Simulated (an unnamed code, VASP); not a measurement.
## Na2MoO4: VASP beside the unnamed code

Aim: how closely do two programs agree when they are given the same cell, functional and k mesh? The cell is taken from a series of runs on this material, whose earlier steps may have relaxed, scaled, displaced or heated it; both programs get it as it stands.

Calculated with the unnamed code; plane waves, with VASP 6.6.1 beside it; G0W0 gap at LDA.

### Step 1. Set-up

The structure is cubic, space group Fd-3m (No. 227). Conventional cell: a = 9.109 Å, b = 9.109 Å, c = 9.109 Å, α = 90.00°, β = 90.00°, γ = 90.00°. Nearest to Na lie 6 O at 2.40 Å. Nearest to Mo lie 4 O at 1.77 Å. O has 1 Mo at 1.77 Å and 3 Na at 2.40 Å nearest. Farther neighbours and most contacts between anions are not listed.

As a file:

```xyz
14
Lattice="0.0000 4.5544 4.5544 4.5544 0.0000 4.5544 4.5544 4.5544 0.0000" Properties=species:S:1:pos:R:3 pbc="T T T"
Na    5.6930    5.6930    5.6930
Na    5.6930    3.4158    3.4158
Na    3.4158    3.4158    5.6930
Na    3.4158    5.6930    3.4158
Mo    0.0000    0.0000    0.0000
Mo    2.2772    2.2772    2.2772
O     8.0860    8.0860    8.0860
O     3.3001    5.8088    5.8088
O     5.5773    5.5773    8.0860
O     5.8088    3.3001    5.8088
O     8.0860    5.5773    5.5773
O     3.3001    3.3001    3.3001
O     5.5773    8.0860    5.5773
O     5.8088    5.8088    3.3001
```

### Step 2. VASP: G0W0 gap, LDA

Quasiparticle shifts depend on high empty states and on the cores, so they are the hardest test of two PAW sets.

Lines of VASP's logs that name or quote its potential files are left out.

The run reads the wave functions of an earlier VASP run, which isn't shown here.

INCAR reads:

```
SYSTEM = Na2MoO4
PREC = Accurate
ENCUT = 440
ISMEAR = 0
SIGMA = 0.01
LREAL = .FALSE.
GGA = CA
NBANDS = 844
LASPH = .TRUE.
ALGO = EVGW0
NELMGW = 1
ENCUTGW = 150
NOMEGA = 64
PRECFOCK = Fast
NBANDSGW = 64
LWAVE = .FALSE.
LCHARG = .FALSE.
```

POSCAR reads:

```
Na2MoO4
1.0
    0.0000000000      4.5544396667      4.5544396667
    4.5544396667      0.0000000000      4.5544396667
    4.5544396667      4.5544396667      0.0000000000
Na Mo O
4 2 8
Direct
    0.6250000000      0.6250000000      0.6250000000
    0.1250000000      0.6250000000      0.6250000000
    0.6250000000      0.6250000000      0.1250000000
    0.6250000000      0.1250000000      0.6250000000
    0.0000000000      0.0000000000      0.0000000000
    0.2500000000      0.2500000000      0.2500000000
    0.8877100000      0.8877100000      0.8877100000
    0.9131300000      0.3622900000      0.3622900000
    0.8877100000      0.8877100000      0.3368700000
    0.3622900000      0.9131300000      0.3622900000
    0.3368700000      0.8877100000      0.8877100000
    0.3622900000      0.3622900000      0.3622900000
    0.8877100000      0.3368700000      0.8877100000
    0.3622900000      0.3622900000      0.9131300000
```

KPOINTS reads:

```
Automatic mesh
0
Gamma
2 2 2
0 0 0
```

The projector-augmented-wave data sets are Na_sv_GW, Mo_sv_GW and O_GW (LDA family, release 64).

On the command line:

```sh
$ export OMP_NUM_THREADS=3
$ mpirun -np 1 vasp_std
```

Numbers of over 12 decimals in the logs are rounded to 6 here.

Output:

```text
[banner, memory and clock lines left out]
running    1 mpi-ranks, on    1 nodes
 distrk:  each k-point on    1 cores,    1 groups
 distr:  one band on    1 cores,    1 groups
 Offloading initialized ...    1 GPUs detected
 POSCAR found type information on POSCAR NaMoO
 POSCAR found :  3 types and      14 ions
|                                                                             |
|           W    W    AA    RRRRR   N    N  II  N    N   GGGG   !!!           |
|           W    W   A  A   R    R  NN   N  II  NN   N  G    G  !!!           |
|           W    W  A    A  R    R  N N  N  II  N N  N  G       !!!           |
|           W WW W  AAAAAA  RRRRR   N  N N  II  N  N N  G  GGG   !            |
|           WW  WW  A    A  R   R   N   NN  II  N   NN  G    G                |
|           W    W  A    A  R    R  N    N  II  N    N   GGGG   !!!           |
|                                                                             |
|     The default for ENCUTGWSOFT is different in this version of VASP.       |
|     please manually set ENCUTGWSOFT =150 in the INCAR file.                 |
|                                                                             |

 LDA part: xc-table for (Slater(with rela. corr.)+CA(PZ))
 , standard interpolation
 found WAVECAR, reading the header
 POSCAR, INCAR and KPOINTS ok, starting setup
 FFT: planning ... GRIDC
 FFT: planning ... GRID_SOFT
 FFT: planning ... GRID
 reading WAVECAR
 the WAVECAR file was read successfully
 initial charge from wavefunction

 The Fermi energy was updated, please check that it is located mid-gap
 values below the HOMO (VB) or above the LUMO (CB) will cause erroneous energies
 E-fermi :   2.5266

 calculate exact exchange contribution
 the WAVEDER file was read successfully
energies w=
    0.000    0.000    1.472    0.000    2.942    0.000    4.406    0.000
    5.861    0.000    7.305    0.000    8.736    0.000   10.152    0.000
   11.552    0.000   12.934    0.000   14.299    0.000   15.647    0.000
   16.976    0.000   18.289    0.000   19.585    0.000   20.866    0.000
   22.133    0.000   23.388    0.000   24.632    0.000   25.867    0.000
   27.095    0.000   28.319    0.000   29.540    0.000   30.760    0.000
   31.983    0.000   33.211    0.000   34.446    0.000   35.691    0.000
   36.951    0.000   38.227    0.000   39.523    0.000   40.843    0.000
   42.192    0.000   43.573    0.000   44.991    0.000   46.452    0.000
   47.962    0.000   49.527    0.000   51.154    0.000   52.851    0.000
   54.629    0.000   56.496    0.000   58.467    0.000   60.553    0.000
   62.771    0.000   65.139    0.000   67.681    0.000   70.420    0.000
   73.387    0.000   76.619    0.000   80.161    0.000   84.065    0.000
   88.397    0.000   93.241    0.000   98.698    0.000  104.903    0.000
  112.025    0.000  120.293    0.000  130.010    0.000  141.599    0.000
  155.659    0.000  173.070    0.000  195.178    0.000  224.157    0.000
 responsefunction array rank=     790
 LDA part: xc-table for (Slater(with rela. corr.)+CA(PZ))
 , standard interpolation

 allocating  64 responsefunctions rank=   790
 shmem allocating  64 responsefunctions rank=   790
 response function shared by NCSHMEM nodes    1
 Doing            64  frequencies on each core in blocks of            64
NQ=   1    0.0000    0.0000    0.0000,
|.........|.........|.........|.........|.........|.........|.........|.........
 performed       1030000 updates of chi_q(r,r)
 total number of BLAS operations       4623.29 Gflops
NQ=   2    0.5000    0.0000    0.0000,
|.........|.........|.........|.........|.........|.........|.........|.........
 performed       2600000 updates of chi_q(r,r)
 total number of BLAS operations      12227.13 Gflops
NQ=   3    0.5000    0.5000    0.0000,
|.........|.........|.........|.........|.........|.........|.........|.........
 performed       4062000 updates of chi_q(r,r)
 total number of BLAS operations      19527.97 Gflops
 resolving degeneracies of screened two electron integrals

 calculate QP shifts <psi_nk| G(iteration)W_0 |psi_nk>: iteration 1
 entering main loop
```

From OUTCAR (step 2):

```text
ion  position               nearest neighbor table
   1  0.625  0.625  0.625-
   2  0.125  0.625  0.625-
   3  0.625  0.625  0.125-
   4  0.625  0.125  0.625-
   5  0.000  0.000  0.000-   9 1.77  11 1.77  13 1.77   7 1.77
   6  0.250  0.250  0.250-   8 1.77  10 1.77  14 1.77  12 1.77
   7  0.888  0.888  0.888-   5 1.77
   8  0.913  0.362  0.362-   6 1.77
   9  0.888  0.888  0.337-   5 1.77
  10  0.362  0.913  0.362-   6 1.77
  11  0.337  0.888  0.888-   5 1.77
  12  0.362  0.362  0.362-   6 1.77
  13  0.888  0.337  0.888-   5 1.77
  14  0.362  0.362  0.913-   6 1.77

  LATTYP: Found a face centered cubic cell.
 ALAT       =     9.1088793334

 Subroutine GETGRP returns: Found 48 space group operations
 (whereof 24 operations were pure point group operations)

The static configuration has the point symmetry T_d .
 The point group associated with its full space group is O_h .

 Found      3 irreducible k-points:

   k-points           NKPTS =      3   k-points in BZ     NKDIM =      8   number of bands    NBANDS=    844

   dimension x,y,z NGX =    48 NGY =   48 NGZ =   48
   dimension x,y,z NGXF=    96 NGYF=   96 NGZF=   96

   ENCUT  =  440.0 eV  32.34 Ry    5.69 a.u.  11.02 11.02 11.02*2*pi/ulx,y,z

   NELECT =     112.0000    total number of electrons

  energy-cutoff  :      440.00
  volume of cell :      188.94
      direct lattice vectors                 reciprocal lattice vectors
     0.000000000  4.554439667  4.554439667    -0.109782989  0.109782989  0.109782989
     4.554439667  0.000000000  4.554439667     0.109782989 -0.109782989  0.109782989
     4.554439667  4.554439667  0.000000000     0.109782989  0.109782989 -0.109782989

 k-points in reciprocal lattice and weights: Automatic mesh
   0.00000000  0.00000000  0.00000000       0.125
   0.50000000  0.00000000  0.00000000       0.500
   0.50000000  0.50000000  0.00000000       0.375

 E-fermi :   2.5266

 QP shifts <psi_nk| G(iteration)W_0 |psi_nk>: iteration 1
 for sc-GW calculations column KS-energies equals QP-energies in previous step
 and V_xc(KS)=  KS-energies - (<T + V_ion + V_H > + <T+V_H+V_ion>^1  + <V_x>^1)
 k-point   1 :       0.0000    0.0000    0.0000
  band No.  KS-energies  QP-energies   sigma(KS)   V_xc(KS)     V^pw_x(r,r')   Z            occupation Imag(sigma)
    ...
     53       0.2311      -0.6709     -20.5345     -19.3289     -24.3345       0.7481       2.0000       0.2450
     54       0.2988      -0.6218     -20.5213     -19.2843     -24.3496       0.7442       2.0000       0.2468
     55       0.2988      -0.6218     -20.5213     -19.2843     -24.3496       0.7442       2.0000       0.2468
     56       0.2988      -0.6218     -20.5213     -19.2843     -24.3496       0.7442       2.0000       0.2468
     57       4.7545       6.6659     -16.3822     -18.8236     -12.7216       0.7829       0.0000      -0.1931
     58       4.7545       6.6659     -16.3822     -18.8236     -12.7216       0.7829       0.0000      -0.1931
     59       5.0619       6.9919     -16.9218     -19.4237     -13.6741       0.7714       0.0000      -0.1837
     60       5.0619       6.9919     -16.9218     -19.4237     -13.6741       0.7714       0.0000      -0.1837
    ...

 k-point   2 :       0.5000    0.0000    0.0000
  band No.  KS-energies  QP-energies   sigma(KS)   V_xc(KS)     V^pw_x(r,r')   Z            occupation Imag(sigma)
    ...
     53       0.1132      -0.8241     -20.2551     -18.9914     -24.0531       0.7417       2.0000       0.2515
     54       0.1850      -0.7459     -20.4385     -19.1826     -24.2800       0.7411       2.0000       0.2500
     55       0.2009      -0.7031     -20.4847     -19.2721     -24.2898       0.7454       2.0000       0.2465
     56       0.2009      -0.7031     -20.4847     -19.2721     -24.2898       0.7454       2.0000       0.2465
     57       4.8378       6.7425     -16.4397     -18.8949     -12.8393       0.7758       0.0000      -0.1920
     58       4.8378       6.7425     -16.4397     -18.8949     -12.8393       0.7758       0.0000      -0.1920
     59       5.1012       7.0414     -17.0641     -19.5916     -13.6919       0.7676       0.0000      -0.1913
     60       5.1012       7.0414     -17.0641     -19.5916     -13.6919       0.7676       0.0000      -0.1913
    ...

 k-point   3 :       0.5000    0.5000    0.0000
  band No.  KS-energies  QP-energies   sigma(KS)   V_xc(KS)     V^pw_x(r,r')   Z            occupation Imag(sigma)
    ...
     53      -0.0088      -0.9516     -20.1601     -18.8875     -23.9534       0.7408       2.0000       0.2563
     54      -0.0088      -0.9516     -20.1601     -18.8875     -23.9534       0.7408       2.0000       0.2563
     55       0.2238      -0.6878     -20.5032     -19.2805     -24.3098       0.7456       2.0000       0.2462
     56       0.2238      -0.6878     -20.5032     -19.2805     -24.3098       0.7456       2.0000       0.2462
     57       4.8204       6.7148     -16.2455     -18.6708     -12.7003       0.7811       0.0000      -0.1880
     58       4.8204       6.7148     -16.2455     -18.6708     -12.7003       0.7811       0.0000      -0.1880
     59       5.1231       7.0727     -17.1331     -19.6820     -13.6496       0.7649       0.0000      -0.1977
     60       5.1231       7.0727     -17.1331     -19.6820     -13.6496       0.7649       0.0000      -0.1977
    ...
```

### A fault in the set-up: too few frequencies

One setting of VASP's run of step 2 needs a second look, although the log doesn't warn of it: the frequency grid. NOMEGA = 64 has to cover frequencies up to 224 eV, and near 10 eV its points are 1.42 eV apart. Unless CSHIFT is set, fewer frequencies also mean a wider broadening of the response, and a wide broadening shifts the quasiparticle levels.

The cure is more frequencies, with the end of the grid's dense part (OMEGAMAX) set by hand. CSHIFT is fixed as well, or the broadening would change with every grid. After a fresh ground state and empty bands, the GW step runs with these changes:

```diff
-NBANDS = 844
+NBANDS = 846
-NOMEGA = 64
+NOMEGA = 768
+MAXMEM = 1400
+OMEGAMAX = 30
+CSHIFT = 0.2
```

MAXMEM only caps each rank's memory. NBANDS is rounded up to a multiple of the ranks. Started by `mpirun -np 18 vasp_std`, it gives these band edges in OUTCAR:

```text
 k-point   1 :       0.0000    0.0000    0.0000
  band No.  KS-energies  QP-energies   sigma(KS)   V_xc(KS)     V^pw_x(r,r')   Z            occupation Imag(sigma)
    ...
     56       0.2988      -0.5950     -20.4902     -19.2844     -24.3497       0.7412       2.0000       0.0306
     57       4.7545       6.6441     -16.4076     -18.8234     -12.7215       0.7822       0.0000      -0.0494
```

The series that tests it:

| run | NOMEGA | OMEGAMAX (eV) | CSHIFT (eV) | spacing near 10 eV (eV) | gap (eV) |
| --- | --- | --- | --- | --- | --- |
| first run | 64 | default | default | 1.42 | 7.288 |
| the same again | 64 | default | default | 1.42 | 7.288 |
| test | 192 | 30 | 0.4 | 0.30 | 7.264 |
| test | 192 | 30 | 0.2 | 0.30 | 7.273 |
| test | 384 | 30 | 0.2 | 0.15 | 7.243 |
| rerun | 768 | 30 | 0.2 | 0.08 | 7.239 |

Doubling the grid from 384 to 768 points moves the gap by 4 meV. Halving the broadening from 0.4 to 0.2 eV moves it by 8 meV. The rerun is thus converged in the frequency integration to about 0.02 eV. Differences are taken before rounding. The first run was on 1 × NVIDIA H100 80GB HBM3 (shared with other runs) with 1 MPI rank × 3 threads of AMD EPYC 7R13 (Zen 3), shared host. The new runs used another build of VASP 6.6.1, on 18 MPI ranks of AMD EPYC (Zen 4) in a virtual machine, shared host.

The quasiparticle gap on this mesh is 7.24 eV, not 7.29 eV: the first grid put it 0.05 eV too high. Any other number that rests on VASP's first quasiparticle levels is still that of the coarse grid. The reruns keep the bands, response cutoff and k mesh of the first, so they say nothing about convergence in those.

(Continued in part 2 of 2.)

[Lines on the potential files, build, host, timing and source positions are cut from VASP's logs without a mark.]

[Logs are printed without paths, hosts, clocks, repeated set-up lines and the standing remarks that a program may print on its own settings, such as how far it seeks lower states.]

[Hosts, paths, dates, database ids (printed as entryN), source tags and the programs' standing remarks are cut or masked in the printed files.]
